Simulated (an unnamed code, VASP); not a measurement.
# NaH: VASP beside the unnamed code

Wanted: the spread between two codes on one cell, functional and k mesh. The cell is taken from a series of VASP runs on this material, whose earlier steps may have relaxed, scaled or displaced it; both programs get it as it stands.

Main program and level: unnamed code; plane waves, with VASP 6.6.1 beside it; single point at PBEsol and band structure at PBEsol.

## 1. Set-up

Symmetry: Fm-3m, No. 225, cubic system. Conventional cell: a = 4.880 Å, b = 4.880 Å, c = 4.880 Å, α = 90.00°, β = 90.00°, γ = 90.00°. Nearest to Na lie 6 H at 2.44 Å. Nearest to H lie 6 Na at 2.44 Å. Farther neighbours are not listed.

Structure file:

```
Na H
1.0
     0.00000    2.44000    2.44000
     2.44000    0.00000    2.44000
     2.44000    2.44000    0.00000
Na H
1 1
Cartesian
  0.0000 0.0000 0.0000
  2.4400 2.4400 2.4400
```

## 2. VASP: single point, PBEsol

A single point gives forces, pressure and levels at one fixed geometry, so differences don't come from the geometry; what else differs is listed under the comparison.

Lines of VASP's logs that name or quote its potential files are left out.

INCAR reads:

```
SYSTEM = NaH
PREC = Accurate
ENCUT = 400
EDIFF = 1E-08
NELM = 100
ISMEAR = 0
SIGMA = 0.02
LREAL = .FALSE.
ALGO = Normal
GGA = PS
NBANDS = 10
LORBIT = 11
LWAVE = .FALSE.
LCHARG = .FALSE.
KPAR = 4
```

POSCAR reads:

```
NaH
1.0
    0.0000000000      2.4400000000      2.4400000000
    2.4400000000      0.0000000000      2.4400000000
    2.4400000000      2.4400000000      0.0000000000
Na H
1 1
Direct
    0.0000000000      0.0000000000      0.0000000000
    0.5000000000      0.5000000000      0.5000000000
```

KPOINTS reads:

```
Automatic mesh
0
Gamma
10 10 10
0 0 0
```

KPOINTS_OPT reads:

```
points round the band edges
26
Reciprocal
  0.5000000000   0.2500000000   0.7500000000 1
  0.5000000000   0.0000000000   0.0000000000 1
  0.5000000000   0.2468932955   0.7468932955 1
  0.5000000000   0.2531067045   0.7531067045 1
  0.4968932955   0.2500000000   0.7468932955 1
  0.5031067045   0.2500000000   0.7531067045 1
  0.4968932955   0.2468932955   0.7500000000 1
  0.5031067045   0.2531067045   0.7500000000 1
  0.5000000000   0.2383498582   0.7383498582 1
  0.5000000000   0.2616501418   0.7616501418 1
  0.4883498582   0.2500000000   0.7383498582 1
  0.5116501418   0.2500000000   0.7616501418 1
  0.4883498582   0.2383498582   0.7500000000 1
  0.5116501418   0.2616501418   0.7500000000 1
  0.5000000000  -0.0031067045  -0.0031067045 1
  0.5000000000   0.0031067045   0.0031067045 1
  0.4968932955   0.0000000000  -0.0031067045 1
  0.5031067045   0.0000000000   0.0031067045 1
  0.4968932955  -0.0031067045   0.0000000000 1
  0.5031067045   0.0031067045   0.0000000000 1
  0.5000000000  -0.0116501418  -0.0116501418 1
  0.5000000000   0.0116501418   0.0116501418 1
  0.4883498582   0.0000000000  -0.0116501418 1
  0.5116501418   0.0000000000   0.0116501418 1
  0.4883498582  -0.0116501418   0.0000000000 1
  0.5116501418   0.0116501418   0.0000000000 1
```

The projector-augmented-wave data sets are Na_pv and H (PBE family, release 64).

Launch:

```bash
$ mpirun -np 4 vasp_std
```

Numbers of over 12 decimals in the logs are rounded to 6 here.

Output:

```text
[banner, memory and clock lines left out]
running    4 mpi-ranks, on    1 nodes
 distrk:  each k-point on    1 cores,    4 groups
 distr:  one band on    1 cores,    1 groups

 POSCAR found type information on POSCAR NaH
 POSCAR found :  2 types and       2 ions
|                                                                             |
|               ----> ADVICE to this user running VASP <----                  |
|                                                                             |
|     You enforced a specific xc type in the INCAR file but a different       |
|     [... a line on the potential file left out ...]
|     I HOPE YOU KNOW WHAT YOU ARE DOING!                                     |
|                                                                             |

 LDA part: xc-table for (Slater+PW92), standard interpolation
 POSCAR, INCAR and KPOINTS ok, starting setup
 FFT: planning ... GRIDC
 FFT: planning ... GRID_SOFT
 FFT: planning ... GRID
 WAVECAR not read
 entering main loop
       N       E                     dE             d eps       ncg     rms          rms(c)
DAV:   1     0.266381654241E+02    0.26638E+02   -0.41506E+03   956   0.668E+02
DAV:   2    -0.459827846739E+01   -0.31236E+02   -0.30713E+02   960   0.157E+02
DAV:   3    -0.544198222321E+01   -0.84370E+00   -0.84264E+00  1176   0.284E+01
DAV:   4    -0.544715207417E+01   -0.51699E-02   -0.51693E-02  1078   0.210E+00
DAV:   5    -0.544720513775E+01   -0.53064E-04   -0.53063E-04  1042   0.217E-01    0.286E+00
DAV:   6    -0.515396114015E+01    0.29324E+00   -0.31260E-01  1154   0.344E+00    0.132E+00
DAV:   7    -0.507527877260E+01    0.78682E-01   -0.27723E-01  1042   0.238E+00    0.329E-01
DAV:   8    -0.507786295874E+01   -0.25842E-02   -0.67288E-03  1046   0.103E+00    0.587E-02
DAV:   9    -0.507785032689E+01    0.12632E-04   -0.68228E-04  1142   0.335E-01    0.174E-02
DAV:  10    -0.507784247240E+01    0.78545E-05   -0.35938E-05  1052   0.436E-02    0.293E-03
DAV:  11    -0.507784349385E+01   -0.10214E-05   -0.13164E-06  1080   0.687E-03    0.227E-03
DAV:  12    -0.507784359597E+01   -0.10213E-06   -0.15271E-07  1048   0.220E-03    0.178E-04
DAV:  13    -0.507784361072E+01   -0.14745E-07   -0.67873E-09   842   0.533E-04    0.103E-04
DAV:  14    -0.507784361447E+01   -0.37464E-08   -0.24589E-10   544   0.121E-04
   1 F= -.50778436E+01 E0= -.50778436E+01  d E =-.139470E-19
 Start KPOINTS_OPT (optional k-point list driver)
k-point batch [1-26\26]
       N       E                     dE             ncg
DAV:   1    -0.274306255200E+04   -0.10149E+05      524
DAV:   2    -0.353642772316E+04   -0.79337E+03      538
DAV:   3    -0.355667847460E+04   -0.20251E+02      624
DAV:   4    -0.355679657195E+04   -0.11810E+00      638
DAV:   5    -0.355679754070E+04   -0.96875E-03      580
DAV:   6    -0.355679755448E+04   -0.13781E-04      612
DAV:   7    -0.355679755468E+04   -0.20248E-06      642
DAV:   8    -0.355679755469E+04   -0.39327E-08      594
```

Hardware: 4 MPI ranks of AMD EPYC 7R13 (Zen 3), shared host.

From OUTCAR (step 2):

```text
ion  position               nearest neighbor table
   1  0.000  0.000  0.000-
   2  0.500  0.500  0.500-

  LATTYP: Found a face centered cubic cell.
 ALAT       =     4.8800000000

 Subroutine GETGRP returns: Found 48 space group operations
 (whereof 48 operations were pure point group operations)

The static configuration has the point symmetry O_h .

 Found     47 irreducible k-points:

   k-points           NKPTS =     47   k-points in BZ     NKDIM =     47   number of bands    NBANDS=     10

   dimension x,y,z NGX =    24 NGY =   24 NGZ =   24
   dimension x,y,z NGXF=    48 NGYF=   48 NGZF=   48

   ENCUT  =  400.0 eV  29.40 Ry    5.42 a.u.   5.63  5.63  5.63*2*pi/ulx,y,z

   NELECT =       8.0000    total number of electrons

 k-points in reciprocal lattice and weights: Automatic mesh
   0.00000000  0.00000000  0.00000000       0.001
   0.10000000  0.00000000  0.00000000       0.008
   0.20000000  0.00000000  0.00000000       0.008
   0.30000000  0.00000000  0.00000000       0.008
   0.40000000  0.00000000  0.00000000       0.008
   0.50000000  0.00000000  0.00000000       0.004
   0.10000000  0.10000000  0.00000000       0.006
   0.20000000  0.10000000  0.00000000       0.024
   0.30000000  0.10000000  0.00000000       0.024
[...]
-0.30000000  0.40000000  0.20000000       0.024
  -0.30000000  0.50000000  0.20000000       0.012

 average (electrostatic) potential at core
       1 -48.9353       2 -33.8054

 E-fermi :  -1.0775

 k-point     1 :       0.0000    0.0000    0.0000
  band No.  band energies     occupation
      1     -23.2315      2.00000
      2     -23.2315      2.00000
      3     -23.2315      2.00000
      4      -4.8238      2.00000
      5       8.9782      0.00000
      6      13.9977      0.00000
      7      13.9977      0.00000
      8      13.9977      0.00000
      9      14.8771      0.00000
    ...

 k-point     2 :       0.1000    0.0000    0.0000
  band No.  band energies     occupation
      1     -23.2400      2.00000
      2     -23.2326      2.00000
      3     -23.2325      2.00000
      4      -4.6534      2.00000
      5       8.4209      0.00000
      6      11.8892      0.00000
      7      13.3976      0.00000
      8      13.3976      0.00000
      9      15.6229      0.00000
    ...

 k-point     3 :       0.2000    0.0000    0.0000
  band No.  band energies     occupation
      1     -23.2618      2.00000
      2     -23.2351      2.00000
      3     -23.2351      2.00000
      4      -4.1575      2.00000
      5       6.8051      0.00000
      6      10.3958      0.00000
      7      12.7175      0.00000
      8      12.7175      0.00000
      9      16.0710      0.00000
    ...

  Total       -0.2997465     -0.2997465     -0.2997465      0.0000000      0.0000000     -0.0000000
  in kB      -16.5297085    -16.5297085    -16.5297085      0.0000000      0.0000000     -0.0000000
  external PRESSURE =     -16.5297085 kB  Pullay stress =       0.0000000 kB

  energy-cutoff  :      400.00
  volume of cell :       29.05
      direct lattice vectors                 reciprocal lattice vectors
     0.000000000  2.440000000  2.440000000    -0.204918033  0.204918033  0.204918033
     2.440000000  0.000000000  2.440000000     0.204918033 -0.204918033  0.204918033
     2.440000000  2.440000000  0.000000000     0.204918033  0.204918033 -0.204918033

 POSITION                                       TOTAL-FORCE (eV/Angst)
 -----------------------------------------------------------------------------------
      0.00000      0.00000      0.00000         0.000000      0.000000      0.000000
      2.44000      2.44000      2.44000        -0.000000     -0.000000     -0.000000
 -----------------------------------------------------------------------------------
    total drift:                                0.000000     -0.000000     -0.000000

  FREE ENERGIE OF THE ION-ELECTRON SYSTEM (eV)
  ---------------------------------------------------
  free  energy   TOTEN  =        -5.0778436145 eV

  energy  without entropy=       -5.0778436145  energy(sigma->0) =       -5.07784361

 total charge
# of ion       s       p       d       tot
------------------------------------------
    1        0.060   5.988   0.000   6.047
    2        0.498   0.000   0.000   0.498
--------------------------------------------------
tot          0.557   5.988   0.000   6.546

[... 3 further parts left out ...]
```

The run ends at a pressure of -1.65 GPa.

## 3. The unnamed code: single point, PBEsol

The unnamed code runs on its default PAW (the set named soft_2) files.

The same cell, functional, mesh and smearing now go to the unnamed code, which takes its cutoff from its data sets.

input.yaml reads:

```yaml
crystal:
  lattice:
    - [0.0, 2.44, 2.44]
    - [2.44, 0.0, 2.44]
    - [2.44, 2.44, 0.0]
  atoms:
    - { symbol: Na, position: [0.0, 0.0, 0.0] }
    - { symbol: H, position: [0.5, 0.5, 0.5] }
hamiltonian:
  xc: pbesol
  pseudopotentials: { kind: paw }
kpoints:
  mp_grid: { grid: [10, 10, 10] }
scf:
  occupations: { method: gaussian, width: 0.02 }
  n_extra_bands: 4
output:
  forces: true
  stress: true
  eigenvalues: true
```

Launch:

```bash
$ dft run input.yaml --threads 2 --pin off --max-ram 4608MiB --backend cpu --events-out ev --progress --plain --runs-dir out
```

Output:

```text
scf.n_extra_bands = 4 over 5 filled bands (N_el = 10.0): the run solves 9 bands
Engine: dft, aarch64-unknown-linux-gnu
Pseudopotentials: kind: paw
Pseudopotential: Na, paw, valence charge 9, recommended cutoff 420 eV (normal), Na.paw
Pseudopotential: H, paw, valence charge 1, recommended cutoff 420 eV (normal), H.paw
Functional definition: PBEsol
  exchange = pbesol_x
  correlation = pbesol_c
Crystal: 2 atoms, lattice volume = 29.054 Å³
Basis set: ecut = 420 eV, 537 PW (Γ), exchange–correlation on 48×48×48 points (8 copies of the dense FFT grid, shifted against one another)
Bands: 9, of which v1, the nominal top of the filled ones, is band 5 counted from 1 (4 counted from 0)
Symmetry: 48 space group operations
Space group: Fm-3m (ITA 225), of the structure as read, at distance tolerance 3.1e-5 Å
k-points: 47 of 1000
Non-local potential: Na, projectors of the file, l = 0: 3, l = 1: 2, l = 2: 1
Non-local potential: H, projectors of the file, l = 0: 2, l = 1: 1
PAW form: soft (Blöchl's): semilocal exchange-correlation on the pseudo side does not see the compensation charge
PAW frozen core: Na, regenerated for the run's functional, and the local potential with it (the file was generated under x = pbe(κ = 0.804, μ = 0.219515), c = pbe(β = 0.066725))
PAW one-centre angular grid: Na, 110 points (default); XC on 64 Gauss nodes
PAW one-centre angular grid: H, 110 points (default); XC on 64 Gauss nodes
Initial density: superposition of atomic densities (neutral atoms: chi_scale 0, normalization atom), corrected by the library's trained network
Initial wavefunctions: pseudopotential atomic-orbital guess
Functional: x = pbesol(κ = 0.804, μ = 0.123457), c = pbesol(β = 0.046)
SCF iter   1: F=—  HF=-1491.908787 eV  |F-HF|=—  |Δ(HF+E_count)|=         —  Δρ=6.35e-3  dr2=1.02e-2  ethr=1.77e-3  ⟨swp⟩=5.9  Hψ=2841  notcnv=0
preconditioner: auto → none  [insulator: Δε(μ)=3.440 eV  Ē_g=10.743 eV  σ=0.020 eV  W_gap=1.00  n_scr=8 (ndim 8)  ℏωp=9.7 eV  f_vac=0.000  D(μ)=0.00/eV (n_scr^D=0)  ε∞_Penn≈1.8]
SCF iter   2: F=—  HF=-1491.904890 eV  |F-HF|=—  |Δ(HF+E_count)|=   3.90e-3  Δρ=1.81e-3  dr2=8.55e-4  ethr=1.02e-4  ⟨swp⟩=2.0  Hψ=947  notcnv=0
SCF iter   3: F=—  HF=-1491.904617 eV  |F-HF|=—  |Δ(HF+E_count)|=   2.73e-4  Δρ=8.31e-5  dr2=1.29e-6  ethr=8.55e-6  ⟨swp⟩=2.0  Hψ=536  notcnv=0
SCF iter   4: F=—  HF=-1491.904606 eV  |F-HF|=—  |Δ(HF+E_count)|=   1.16e-5  Δρ=2.14e-5  dr2=7.63e-8  ethr=1.29e-8  ⟨swp⟩=2.0  Hψ=474  notcnv=0
iter 5 did not close the SCF: its close was put off for the readings that it lacked (scf_convergence_deferred on its scf_iter line)
SCF iter   5: F=-1491.904606 eV  HF=-1491.904606 eV  |F-HF|=9.40e-10  |Δ(HF+E_count)|=   2.57e-7  Δρ=4.32e-6  dr2=4.23e-9  ethr=7.63e-10  ⟨swp⟩=3.0  Hψ=658  notcnv=0
SCF iter   6: F=-1491.904606 eV  HF=-1491.904606 eV  |F-HF|=1.68e-11  |Δ(HF+E_count)|=  1.00e-11  Δρ=4.05e-7  dr2=1.28e-11  ethr=4.23e-11  ⟨swp⟩=1.4  Hψ=1269  notcnv=0
SCF 1 converged in 6 iterations: F = -1491.904606 eV  dr2 = 1.28e-11
  greatest PAW one-centre occupation: 0.999 electrons in one spin orbital (limit 2), on the Na atom at site 0 (counted from 0), in its partial waves of l = 0
SCF converged after 6 iterations
Free energy (F): -1491.904606 eV
Harris-Foulkes:  -1491.904606 eV  (|F-HF|=1.68e-11)
Internal energy: -1491.904606 eV  (E = F + TS)
E sigma→0 (E₀):  -1491.904606 eV
Fermi energy:    2.450377 eV
--- Per-component energies (eV) ---
  E_band       = -227.850418
  E_kinetic    = 133.529133
  E_local      = -1338.196093  (includes V_loc(G=0)·N_el)
  E_nonlocal   = 117.198047
  E_hartree    = 479.959323
  E_xc         = -47.033673
  E_vxc        = -60.903938  (∫ρ·V_xc dr)
  E_paw        = -253.795644  (= ΣΔE_a)
  E_vpaw       = -39.395081  (= ΣTr[D̂ρ^β])
  E_aug_tail   = -0.001164  (compensation charges beyond the density's cutoff)
  E_ewald      = -583.619228
  E_core_change = 0.054694  (= ΣΔE_core)
  E_smearing   = -0.000000  (= −TS)
  E_closure    = 0.000000  (closes the sum)
  Σ components = -1491.904606   (vs F -1491.904606, Δ=0.00e0)
--- Forces (eV/Å), atoms counted from 1 ---
  atom   1  Na    -0.00000000     0.00000000    -0.00000000
  atom   2  H      0.00000000    -0.00000000    -0.00000000
  max |Σ_I F_I| component: 1.39e-30 eV/Å
--- Stress (GPa, compression-positive) ---
       -1.185768      -0.000000       0.000000
       -0.000000      -1.185768       0.000000
        0.000000       0.000000      -1.185768
  P = ⅓ Tr σ = -1.1858 GPa (-11.858 kbar)
--- Band table (eV; the first three rows and the last of 47) ---
  k-point 0: bands = ["-49.3119", "-21.3595", "-21.3595", "-21.3595", "-2.9311", "10.8628", "15.8587", "15.8587", "15.8587"]
  k-point 1: bands = ["-49.3113", "-21.3679", "-21.3605", "-21.3605", "-2.7616", "10.3043", "13.7627", "15.2671", "15.2671"]
  k-point 2: bands = ["-49.3098", "-21.3899", "-21.3631", "-21.3631", "-2.2682", "8.6869", "12.2737", "14.5888", "14.5888"]
  k-point 46: bands = ["-49.3039", "-21.4206", "-21.4058", "-21.3908", "0.6803", "5.9311", "7.0396", "8.8860", "16.0560"]
```

Run time: 0.64 s. Hardware: 2 threads of Arm Neoverse V2, shared host; peak memory 0.25 GiB; 0.83 s of CPU time.

The column dr2 measures how far the density is from self-consistency, as an energy; F and HF (Harris–Foulkes) agree once it is small.

The run ends at a pressure of -1.19 GPa.

## 4. Comparison

Known differences besides the potentials themselves: the data sets hold 10 valence electrons in the unnamed code (default PAW (the set named soft_2) files) and 8 in VASP; the cutoff is 420 eV in the unnamed code and 400 eV in VASP; the unnamed code makes its cores anew for this functional, VASP keeps those of its PBE data sets; VASP leaves aspherical gradient terms in its spheres out (LASPH is not set), the unnamed code keeps them. Total energies have different zeros and are not compared.

Compared:

```
                                        quantity  unnamed  VASP  difference
                                  pressure (GPa)   -1.19  -1.65       +0.47
pressure without the unnamed code's Pulay correction (GPa)   -1.24  -1.65       +0.41
                          gap on the k mesh (eV)   3.540  3.517      +0.023
```

A gap on the mesh is an upper bound, since the band edges may lie between its points. The unnamed code's pressure holds a Pulay correction of 0.06 GPa; VASP's holds none.

## 5. The unnamed code: band structure, PBEsol

The same path points are solved in both programs, so levels can be compared one by one.

The cell is taken from a series of VASP runs on this material, whose earlier steps may have relaxed, scaled or displaced it; both programs get it as it stands.

input.yaml, the sections that differ from step 3:

```yaml
kpoints:
  mp_grid: { grid: [10, 10, 10] }
  band_path:
    path:
      - [0.0, 0.0, 0.0]
      - [0.16667, 0.0, 0.16667]
      - [0.33333, 0.0, 0.33333]
      - [0.5, 0.0, 0.5]
      - [0.5, 0.08333, 0.58333]
      - [0.5, 0.18333, 0.68333]
      - [0.5, 0.25, 0.75]
      - [0.45, 0.3, 0.75]
      - [0.40833, 0.34167, 0.75]
      - [0.35, 0.35, 0.7]
      - [0.225, 0.225, 0.45]
      - [0.075, 0.075, 0.15]
      - [0.03333, 0.03333, 0.03333]
      - [0.23333, 0.23333, 0.23333]
      - [0.4, 0.4, 0.4]
      - [0.5, 0.5, 0.5]
      - [0.51667, 0.46667, 0.51667]
      - [0.55833, 0.38333, 0.55833]
      - [0.60833, 0.28333, 0.60833]
      - [0.60833, 0.25, 0.64167]
      - [0.55833, 0.25, 0.69167]
      - [0.51667, 0.25, 0.73333]
      - [0.5, 0.3, 0.7]
      - [0.5, 0.38333, 0.61667]
      - [0.5, 0.48333, 0.51667]
      - [0.475, 0.475, 0.55]
      - [0.425, 0.425, 0.65]
      - [0.38333, 0.38333, 0.73333]
      - [0.59167, 0.18333, 0.59167]
      - [0.55, 0.1, 0.55]
      - [0.5, 0.0, 0.5]
    npoints: 1
scf:
  occupations: { method: gaussian, width: 0.02 }
  n_extra_bands: 7
# crystal, hamiltonian, output: as in step 3
```

Output:

```text
[...]
Crystal: 2 atoms, lattice volume = 29.054 Å³
Basis set: ecut = 420 eV, 537 PW (Γ), exchange–correlation on 48×48×48 points (8 copies of the dense FFT grid, shifted against one another)
Bands: 12, of which v1, the nominal top of the filled ones, is band 5 counted from 1 (4 counted from 0)
Symmetry: 48 space group operations
[...]
k-points: 47 of 1000
[...]
k-point 0: bands = [... 1 lower, -21.3595, -21.3595, -21.3595, -2.9311, 10.8628, 15.8587, 15.8587, 15.8587, ... 3 higher]
  k-point 1: bands = [... 1 lower, -21.3679, -21.3605, -21.3605, -2.7616, 10.3043, 13.7627, 15.2671, 15.2671, ... 3 higher]
  k-point 2: bands = [... 1 lower, -21.3899, -21.3631, -21.3631, -2.2682, 8.6869, 12.2737, 14.5888, 14.5888, ... 3 higher]
  k-point 46: bands = [... 1 lower, -21.4206, -21.4058, -21.3908, 0.6803, 5.9311, 7.0396, 8.8860, 16.0560, ... 3 higher]
[key lines of the parts left out:]
SCF converged after 6 iterations
Free energy (F): -1491.904606 eV
Fermi energy:    2.450378 eV
P = ⅓ Tr σ = -1.1858 GPa (-11.858 kbar)
```

Wall time 0.95 s (2 threads); peak memory 0.25 GiB.

## Rerun: two gaps read on unlike k points

Besides its 10×10×10 mesh, VASP's effective-mass run in step 2 was given 26 more k points in KPOINTS_OPT, and its gap of 3.516 eV was read over all of them. It found its valence top at (0.5, 0.25, 0.75), off the mesh. The unnamed code's gap is read on the mesh alone, so a comparison of the two mixes the programs' difference with one of sampling.

Below, "first run" is VASP's effective-mass run in step 2. The rerun leaves KPOINTS_OPT out, so that both programs see the same points.

Started by `mpirun -np 4 vasp_std`, the last run ends with:

```text
DAV:  12    -0.507784359591E+01   -0.10207E-06   -0.15271E-07  1048   0.220E-03    0.178E-04
DAV:  13    -0.507784361067E+01   -0.14761E-07   -0.67873E-09   842   0.533E-04    0.103E-04
DAV:  14    -0.507784361441E+01   -0.37326E-08   -0.24594E-10   544   0.121E-04
   1 F= -.50778436E+01 E0= -.50778436E+01  d E =-.139470E-19
```

The runs side by side:

| run | k mesh | extra k points | gap (eV) |
| --- | --- | --- | --- |
| first run | 10×10×10 | 26 | 3.516 |
| the same again | 10×10×10 | 26 | 3.516 |
| rerun | 10×10×10 | 0 | 3.534 |

The first run was on 4 MPI ranks of AMD EPYC 7R13 (Zen 3), shared host. The later ones used another build of VASP 6.6.1, on AMD EPYC (Zen 4 and Zen 5) in virtual machines on shared hosts, so their times compare only roughly.

On the mesh alone VASP's gap is 3.534 eV. The first run's 3.516 eV is the better estimate of the gap itself, since it saw more of the zone, but only the rerun's can be set beside the unnamed code's (differences are the unnamed code less VASP):

| gap (eV) | unnamed code | VASP, first | VASP, rerun | difference, first | difference, rerun |
| --- | --- | --- | --- | --- | --- |
| PBEsol effective-mass run (step 2) | 3.540 | 3.516 | 3.534 | +0.023 | +0.006 |

For this pair, the last column replaces the difference in the gap given above, and any verdict drawn from it.

(Continued in part 2 of 2.)

[Lines on the potential files, build, host, timing and source positions are cut from VASP's logs without a mark.]

[Logs are printed without paths, hosts, clocks, repeated set-up lines and the standing remarks that a program may print on its own settings, such as how far it seeks lower states.]

[Hosts, paths, dates, database ids (printed as entryN), source tags and the programs' standing remarks are cut or masked in the printed files.]
